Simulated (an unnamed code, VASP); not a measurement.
## LiSe4: VASP beside the unnamed code

```xyz
5
Lattice="3.3838 0.0000 0.0000 -0.0516 3.5528 0.0000 -0.0039 -0.3208 4.9300" Properties=species:S:1:pos:R:3 pbc="T T T"
Li    1.6890   -0.2406    3.6975
Se    1.6661    1.6165    2.4613
Se    1.6257    1.7363    0.0037
Se   -0.0530    3.3927    2.4608
Se    0.0374    0.0415    0.0056
```

Alike in both runs: task relaxation of cell and atoms; functional PBE; k mesh 6 × 6 × 4; occupations gaussian, width 0.1 eV; no spin polarisation.

|  | VASP | unnamed code |
| --- | --- | --- |
| version | VASP 6.6.1 | unnamed code |
| potentials or method | VASP PAW PBE potentials, release 64 (Li_sv, Se) | scalar-relativistic, plane waves, PAW |
| plane-wave cutoff (eV) | 600 | 420 |
| valence electrons in the cell | 27 | 67 |

|  | VASP | unnamed code | unnamed code less VASP |
| --- | --- | --- | --- |
| gap on the k mesh at the Fermi level, each at its own relaxed structure (eV) | none | none | - |
| relaxed volume (Å³/atom) | 22.93 | 24.30 | +1.370 |
| relaxed length of the cell vector where the two differ most in proportion (Å) | 5.406 | 8.200 | +2.7937 |

A gap of «none» marks a metal or a gap that the smearing closes. One of these differences is far larger than is usual between the two programs; its cause wasn't traced. VASP's potentials hold 27 valence electrons a cell and the unnamed code's 67, so a difference there can come from the potentials and not from the codes.

Noted on VASP's run: the cutoff is under 1.25 times that of the potentials, so the pressure is a little rough; the volume moved by over 15 %; too few bands were computed for a metal, which may touch its energy and stress.

How long it took:

- unnamed code: 15 min of wall time on 1 thread of an Arm Neoverse V1, started by `dft run input.yaml --threads 1 --pin off --max-ram 2560MiB --backend cpu --events-out ev --progress --plain --runs-dir out`.

Each time is that of a single run on a shared host, so it is rough. The unnamed code's time covers its whole relaxation, of 31 steps. The unnamed code was a development build. These times show the scale of the cost.

Refining the calculation:

The output of the VASP run above holds a warning:

```
Your highest band is occupied at some k-points! Unless you are
performing a calculation for an insulator or semiconductor, without
unoccupied bands, you have included TOO FEW BANDS!! Please increase
the parameter NBANDS in file INCAR to ensure that the highest band
is unoccupied at all k-points. It is always recommended to include
a few unoccupied bands to accelerate the convergence of
molecular-dynamics runs (even for insulators or semiconductors),
since the presence of unoccupied bands improves wavefunction
prediction and helps to suppress 'band-crossings'.
```

With 17 bands the highest one wasn't always empty. A run without an empty band can't tell whether further states should be occupied, and if they should, its results are off.

The run was repeated with this line in the INCAR, and nothing else changed:

```
NBANDS = 24
```

The warning no longer appears.

|  | first run | second run |
| --- | --- | --- |
| relaxed volume per atom (Å³) | 22.93 | 22.93 |
| relaxed length of the third cell vector (Å) | 5.406 | 5.406 |

Here the values hardly move, which could only be known by checking.

Both runs used VASP 6.6.1, the later one in a build with local bug fixes.
